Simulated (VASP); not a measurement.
# PbSe (Clausthalite) (Fm-3m) in VASP: G0W0 quasiparticle levels with PBE

Aim: the G0W0 quasiparticle levels of PbSe (Clausthalite) with PBE.

Program: VASP 6.6.1. These are calculated values, not measurements. Logs are shortened: lines on timing, memory, paths and dates and some standing lists are left out, and cuts for length are marked.

### 1 The cell of the first run

Symmetry: Fm-3m, No. 225, cubic system. The conventional cell has a = 6.139 Å, b = 6.139 Å, c = 6.139 Å, α = 90.00°, β = 90.00°, γ = 90.00°. Within 4.0 Å of Pb (site symmetry m-3m) lie 6 Se at 3.07 Å. Within 4.0 Å of Se (site symmetry m-3m) lie 6 Pb at 3.07 Å.

### 2 G0W0 quasiparticle levels, PBE

Contents of POSCAR:

```
PbSe
1.0
    0.0000000000      3.0696893645      3.0696893645
    3.0696893645      0.0000000000      3.0696893645
    3.0696893645      3.0696893645      0.0000000000
Pb Se
1 1
Direct
    0.0000000000      0.0000000000      0.0000000000
    0.5000000000      0.5000000000      0.5000000000
```

Contents of INCAR.step1:

```
ALGO     = Normal         # electronic algorithm
EDIFF    = 1E-8           # SCF threshold, eV
ENCUT    = 500            # plane-wave cutoff, eV
GGA      = PE             # functional
ISMEAR   = 0              # smearing method
LASPH    = T              # aspherical terms in the spheres
LCHARG   = F              # write CHGCAR
LREAL    = F              # projectors in reciprocal space
LWAVE    = T              # write WAVECAR
NELM     = 100            # most SCF steps
PREC     = Accurate       # precision mode
SIGMA    = 0.01           # smearing width, eV
```

Contents of INCAR.step2:

```
ALGO     = Exact          # electronic algorithm
EDIFF    = 1E-8           # SCF threshold, eV
ENCUT    = 500            # plane-wave cutoff, eV
GGA      = PE             # functional
ISMEAR   = 0              # smearing method
ISTART   = 1            
LASPH    = T              # aspherical terms in the spheres
LCHARG   = F              # write CHGCAR
LOPTICS  = T              # frequency-dependent dielectric function
LREAL    = F              # projectors in reciprocal space
LWAVE    = T              # write WAVECAR
NBANDS   = 87             # bands
NELM     = 1              # most SCF steps
PREC     = Accurate       # precision mode
SIGMA    = 0.01           # smearing width, eV
```

Contents of INCAR.step3:

```
ALGO     = EVGW0          # electronic algorithm
EDIFF    = 1E-8           # SCF threshold, eV
ENCUT    = 500            # plane-wave cutoff, eV
ENCUTGW  = 60             # cutoff of the response function
GGA      = PE             # functional
ISMEAR   = 0              # smearing method
ISTART   = 1            
LASPH    = T              # aspherical terms in the spheres
LCHARG   = F              # write CHGCAR
LREAL    = F              # projectors in reciprocal space
LWAVE    = F              # write WAVECAR
NBANDS   = 87             # bands
NBANDSGW = 19           
NELMGW   = 1            
NOMEGA   = 48             # frequency points
PREC     = Accurate       # precision mode
PRECFOCK = Fast         
SIGMA    = 0.01           # smearing width, eV
```

Contents of KPOINTS:

```
k-points
0
Gamma
  4 4 4
```

Potentials or basis: VASP PAW PBE potentials, release 64 (Pb_d_GW, Se_GW).

Run with:

```bash
> cat potpaw_PBE.64/Pb_d_GW/POTCAR potpaw_PBE.64/Se_GW/POTCAR > POTCAR
> cp INCAR.step1 INCAR
> mpirun -np 1 vasp_std > vasp.out
> cp INCAR.step2 INCAR
> mpirun -np 1 vasp_std > vasp.out
> cp INCAR.step3 INCAR
> mpirun -np 1 vasp_std > vasp.out
```

OUTCAR:

```text
EDIFF = 1E-8
   ENCUT = 500
   ENCUTGW = 60
   GGA = PE
   ISMEAR = 0
   ISTART = 1
   LASPH = T
   LREAL = F
   NELMGW = 1
   PREC = Accurate
   PRECFOCK = Fast

 ion  position               nearest neighbor table
   1  0.000  0.000  0.000-
   2  0.500  0.500  0.500-

  LATTYP: Found a face centered cubic cell.
 ALAT       =     6.1393787290

  Lattice vectors:

 A1 = (   0.0000000000,   3.0696893645,   3.0696893645)
 A2 = (   3.0696893645,   0.0000000000,   3.0696893645)
 A3 = (   3.0696893645,   3.0696893645,   0.0000000000)

Analysis of symmetry for initial positions (statically):
=====================================================================
 Subroutine PRICEL returns:
 Original cell was already a primitive cell.

 Routine SETGRP: Setting up the symmetry group for a
 face centered cubic supercell.

 Subroutine GETGRP returns: Found 48 space group operations
 (whereof 48 operations were pure point group operations)
 out of a pool of 48 trial point group operations.

The static configuration has the point symmetry O_h .

Analysis of symmetry for dynamics (positions and initial velocities):
=====================================================================
 Subroutine PRICEL returns:
 Original cell was already a primitive cell.

 Routine SETGRP: Setting up the symmetry group for a
 face centered cubic supercell.

 Subroutine GETGRP returns: Found 48 space group operations
 (whereof 48 operations were pure point group operations)
 out of a pool of 48 trial point group operations.

The dynamic configuration has the point symmetry O_h .

 Subroutine INISYM returns: Found 48 space group operations
 (whereof 48 operations are pure point group operations),
 and found     1 'primitive' translations

----------------------------------------------------------------------------------------

                                     Primitive cell

  volume of cell :      57.8513

  direct lattice vectors                    reciprocal lattice vectors
     0.000000000  3.069689364  3.069689364    -0.162882931  0.162882931  0.162882931
     3.069689364  0.000000000  3.069689364     0.162882931 -0.162882931  0.162882931
     3.069689364  3.069689364  0.000000000     0.162882931  0.162882931 -0.162882931

  length of vectors
     4.341196332  4.341196332  4.341196332     0.282121512  0.282121512  0.282121512

  position of ions in fractional coordinates (direct lattice)
     0.000000000  0.000000000  0.000000000
     0.500000000  0.500000000  0.500000000

  ion indices of the primitive-cell ions
   primitive index   ion index
                 1           1
                 2           2

----------------------------------------------------------------------------------------

 KPOINTS: k-points

Automatic generation of k-mesh.
 Grid dimensions read from file:
 generate k-points for:    4    4    4

 Generating k-lattice:

  Cartesian coordinates                     Fractional coordinates (reciprocal lattice)
    -0.040720733  0.040720733  0.040720733     0.250000000  0.000000000  0.000000000
     0.040720733 -0.040720733  0.040720733     0.000000000  0.250000000  0.000000000
     0.040720733  0.040720733 -0.040720733     0.000000000  0.000000000  0.250000000

  Length of vectors
     0.070530378  0.070530378  0.070530378

  Shift w.r.t. Gamma in fractional coordinates (k-lattice)
     0.000000000  0.000000000  0.000000000

 Subroutine IBZKPT returns following result:
 ===========================================

 Found      8 irreducible k-points:

 Following reciprocal coordinates:
            Coordinates               Weight
  0.000000  0.000000  0.000000      1.000000
  0.250000  0.000000  0.000000      8.000000
  0.500000  0.000000  0.000000      4.000000
  0.250000  0.250000  0.000000      6.000000
  0.500000  0.250000  0.000000     24.000000
 -0.250000  0.250000  0.000000     12.000000
  0.500000  0.500000  0.000000      3.000000
 -0.250000  0.500000  0.250000      6.000000
   k-points           NKPTS =      8   k-points in BZ     NKDIM =     64   number of bands    NBANDS=     87
   number of dos      NEDOS =    301   number of ions     NIONS =      2
   total plane-waves  NPLWV =  32768
   dimension x,y,z NGX =    32 NGY =   32 NGZ =   32
   dimension x,y,z NGXF=    64 NGYF=   64 NGZF=   64
   ions per type =               1   1
   NGX,Y,Z   is equivalent  to a cutoff of  12.25, 12.25, 12.25 a.u.
   NGXF,Y,Z  is equivalent  to a cutoff of  24.51, 24.51, 24.51 a.u.
 SYSTEM =  unknown system
   PREC   = accura    normal or accurate (medium, high low for compatibility)
   ISTART =      1    job   : 0-new  1-cont  2-samecut
   ICHARG =      0    charge: 1-file 2-atom 10-const
   ISPIN  =      1    spin polarized calculation?
   LNONCOLLINEAR =      F non collinear calculations
   LSORBIT =      F    spin-orbit coupling
   LASPH  =      T    aspherical Exc in radial PAW
   ENCUT  =  500.0 eV  36.75 Ry    6.06 a.u.   7.92  7.92  7.92*2*pi/ulx,y,z
   NELM   =     60;   NELMIN=  2; NELMDL=  0     # of ELM steps
   EDIFF  = 0.1E-07   stopping-criterion for ELM
   LREAL  =      F    real-space projection
   EDIFFG = 0.1E-06   stopping-criterion for IOM
   NSW    =      0    number of steps for IOM
   IBRION =     -1    ionic relax: 0-MD 1-quasi-New 2-CG
   NFREE  =      0    steps in history (QN), initial steepest desc. (CG)
   ISIF   =      0    stress and relaxation
   ISYM   =      3    0-nonsym 1-usesym 2-fastsym
   POTIM  = 0.5000    time-step for ionic-motion
   TEBEG  =    0.0;   TEEND  =   0.0 temperature during run
   PSTRESS=    0.0 pullay stress
   NELECT =      22.0000    total number of electrons
   NUPDOWN=      -1.0000    fix difference up-down
   EMIN   =  10.00;   EMAX   =-10.00  energy-range for DOS
   EFERMI =   0.00;   METHOD = LEGACY
   ISMEAR =     0;   SIGMA  =   0.01  broadening in eV -4-tet -1-fermi 0-gaus
   EFERMI_NEDOS =   21; number of points for ismear=-14 and -15
   IALGO  =     38    algorithm
   IMIX   =      4    mixing-type and parameters
     AMIX     =   0.40;   BMIX     =  1.00
     AMIX_MAG =   1.60;   BMIX_MAG =  1.00
  volume/ion in A,a.u.               =      28.93       195.20
  Fermi-wavevector in a.u.,A,eV,Ry     =   1.186073  2.241352 19.140246  1.406768
  Thomas-Fermi vector in A             =   2.322253
   LORBIT       =      0    0 simple, 1 ext, 2 COOP (PROOUT), +10 PAW based schemes
   GGA     = PE    functional components
   LHFCALC =     T    Hartree Fock is set to
   PRECFOCK=fast      Normal, Fast or Accurate (Low or Medium for compatibility)
   ENCUT4O =  -1.0   cutoff for four orbital integrals eV
   NKREDX  =     1    reduce k-point grid by
   NKREDY  =     1    reduce k-point grid by
   NKREDZ  =     1    reduce k-point grid by
   AEXX    =    1.0000 exact exchange contribution
   HFSCREEN=    0.0000 screening length (either q_TF or 0.3 A-1)
   HFSCREENC=   0.0000 screening length for correlation (either q_TF or 0.3 A-1)
   ENCUTFOCK=  -1.0 apply spherical cutoff to Coloumb kernel
   IVDW    =     0    specifies the selected vdW correction
   LEPSILON=     F    determine dielectric tensor
   LRPA    =     F    only Hartree local field effects (RPA)
   LRPAFORCE           =     F    calculate RPA forces
   ENCUTGW             =  60.0    cutoff for response function in eV
   ENCUTGWSOFT         =  48.0    soft cutoff for Coulomb kernel in GW response function in eV
   ENCUTLF             =  -1.0    cutoff for local field effects
   NELMGW              =     1    number of iterations in solving QP/BSE equation
   NELMHF              =     1    number of iterations in the inner HF iteration
   NKREDLFX            =     1    NKREDLFY  =   1   NKREDLFZ  =   1
 non-spin polarized calculation
 Gauss-broadening in eV      SIGMA  =   0.01
  energy-cutoff  :      500.00
  volume of cell :       57.85
 maximum number of plane-waves:      1480
  NGX = 18; NGY = 18; NGZ = 18
   NGX = 15   NGY = 15   NGZ = 15
 maximum number of plane-waves:        70
 NGX is ok and might be reduce to    14

 QP shifts <psi_nk| G(iteration)W_0 |psi_nk>: iteration 1
 for sc-GW calculations column KS-energies equals QP-energies in previous step
 and V_xc(KS)=  KS-energies - (<T + V_ion + V_H > + <T+V_H+V_ion>^1  + <V_x>^1)

 k-point   1 :       0.0000    0.0000    0.0000
  band No.  KS-energies  QP-energies   sigma(KS)   V_xc(KS)     V^pw_x(r,r')   Z            occupation Imag(sigma)

      1    -136.3582    -163.9369     -29.5790       5.4455     -36.1643       0.7874       2.0000       1.2048
      2     -13.6724     -22.2784     -20.5514      -9.8465     -25.2306       0.8039       2.0000       1.1147
      3     -13.6724     -22.2784     -20.5514      -9.8465     -25.2306       0.8039       2.0000       1.1147
      4     -13.6724     -22.2784     -20.5514      -9.8465     -25.2306       0.8039       2.0000       1.1147
      5     -13.6682     -22.2756     -20.5987      -9.8819     -25.3224       0.8032       2.0000       1.1368
      6     -13.6682     -22.2756     -20.5987      -9.8819     -25.3224       0.8032       2.0000       1.1368
[... 11 lines left out ...]
     18      11.2989      11.6224      -6.0510      -6.4347      -1.7522       0.8433       0.0000      -0.9032
     19      11.4183      11.7999      -7.9697      -8.4182      -3.8699       0.8510       0.0000      -0.8830

 k-point   2 :       0.2500    0.0000    0.0000
  band No.  KS-energies  QP-energies   sigma(KS)   V_xc(KS)     V^pw_x(r,r')   Z            occupation Imag(sigma)

      1    -136.3581    -163.9416     -29.5790       5.4458     -36.1643       0.7875       2.0000       1.2048
      2     -13.6808     -22.2886     -20.5754      -9.8741     -25.2950       0.8044       2.0000       1.1419
      3     -13.6808     -22.2886     -20.5754      -9.8741     -25.2950       0.8044       2.0000       1.1419
      4     -13.6706     -22.2796     -20.5511      -9.8462     -25.2310       0.8042       2.0000       1.1164
      5     -13.6556     -22.2728     -20.5845      -9.8592     -25.2730       0.8034       2.0000       1.1175
      6     -13.6556     -22.2728     -20.5845      -9.8592     -25.2730       0.8034       2.0000       1.1175
[... 11 lines left out ...]
     18      14.2685      14.8905      -7.5856      -8.3127      -3.1526       0.8555       0.0000      -1.1606
     19      14.9768      15.7058      -8.7497      -9.6036      -4.2479       0.8537       0.0000      -1.2127
[... 96 lines left out ...]
      1    -136.3581    -163.9276     -29.5789       5.4456     -36.1642       0.7871       2.0000       1.2048
      2     -13.7922     -22.1287     -20.2952      -9.9457     -25.1418       0.8055       2.0000       1.2494
      3     -13.6899     -22.2836     -20.5207      -9.8389     -25.2021       0.8045       2.0000       1.1196
      4     -13.6496     -22.2730     -20.6236      -9.8865     -25.3470       0.8031       2.0000       1.1355
      5     -13.6288     -22.2590     -20.6117      -9.8588     -25.2891       0.8026       2.0000       1.1086
      6     -13.6288     -22.2590     -20.6117      -9.8588     -25.2891       0.8026       2.0000       1.1086
[... 11 lines left out ...]
     18      15.7412      16.6902      -8.1311      -9.2500      -3.5352       0.8482       0.0000      -1.2095
     19      15.7412      16.6902      -8.1311      -9.2500      -3.5352       0.8482       0.0000      -1.2095

 k-point   8 :      -0.2500    0.5000    0.2500
  band No.  KS-energies  QP-energies   sigma(KS)   V_xc(KS)     V^pw_x(r,r')   Z            occupation Imag(sigma)

      1    -136.3581    -163.9392     -29.5789       5.4453     -36.1642       0.7875       2.0000       1.2048
      2     -13.7571     -22.1673     -20.3742      -9.9319     -25.1913       0.8054       2.0000       1.2214
      3     -13.6685     -22.2842     -20.6023      -9.8865     -25.3339       0.8040       2.0000       1.1492
      4     -13.6603     -22.2741     -20.5646      -9.8486     -25.2440       0.8038       2.0000       1.1142
      5     -13.6603     -22.2741     -20.5646      -9.8486     -25.2440       0.8038       2.0000       1.1142
      6     -13.6288     -22.2590     -20.6118      -9.8588     -25.2893       0.8026       2.0000       1.1086
[... 11 lines left out ...]
     18      15.7162      16.5449      -8.8534      -9.8260      -4.3494       0.8521       0.0000      -1.1641
     19      15.7584      16.7538      -8.1225      -9.2971      -3.5272       0.8474       0.0000      -1.2015
```

It took 4.4 min on 1 thread of Intel Xeon 6975P-C, shared host; peak memory 0.57 GiB.

What came out:

```yaml
Band_gap_on_the_k_mesh_mean-field_level: 0.32 eV, direct
Quasiparticle_gap: 1.10 eV
Least_direct_quasiparticle_gap: 1.10 eV
```

Mean-field levels at points of the mesh, in eV from the valence-band top:
```
           k point  band 9  band 10  band 11  band 12  band 13  band 14
(0.00, 0.00, 0.00)   -1.83    -1.83    -1.83     4.70     4.70     4.70
(0.50, 0.00, 0.00)   -1.43    -1.43     0.00     0.32     1.72     1.72
(0.50, 0.50, 0.00)   -4.90    -3.17    -3.17     3.74     5.58     5.58
```

Caveat: the k points lie up to 0.44 Å⁻¹ apart; screening cutoff and mesh are small and nothing is extrapolated, so the quasiparticle values aren't converged; spin-orbit coupling is left out, which moves the levels of the heavy elements. A k mesh can miss the band edges.

Refining the calculation:

The output of the VASP run above holds a warning:

```
Automatic setting of frequency mesh for GW failed. Frequency mesh
properly not suitable for determining QP energies. Consider
increasing number of kpoints.
```

The frequency grid, with NOMEGA = 48 and OMEGAMAX left to VASP, is too coarse for a Kohn–Sham gap of 0.32 eV. The warning speaks of k-points, but it appears when OMEGAMAX/NOMEGA is more than about half the Kohn–Sham gap, and a denser frequency grid ends it on the same k mesh.

So the calculation was run again with these lines in the INCAR, and nothing else changed:

```
NOMEGA = 208
OMEGAMAX = 30
```

The warning no longer appears. A third run, with NOMEGA = 320, tests whether that is enough.

|  | first run | second run | third run |
| --- | --- | --- | --- |
| quasiparticle gap (eV) | 1.10 | 0.44 | 0.43 |

The coarse grid made the gap 0.66 eV wider than the second run's. Refining further moves it by only 0.01 eV, so about 0.43 eV is the value to keep from these settings. The k mesh, the bands and the response cutoff are unchanged, so this says nothing about their convergence.

All runs used VASP 6.6.1, the later ones in a build with local bug fixes that don't change this comparison. The second took 180 s on one core of an Intel Xeon 6975P-C, on a shared host.
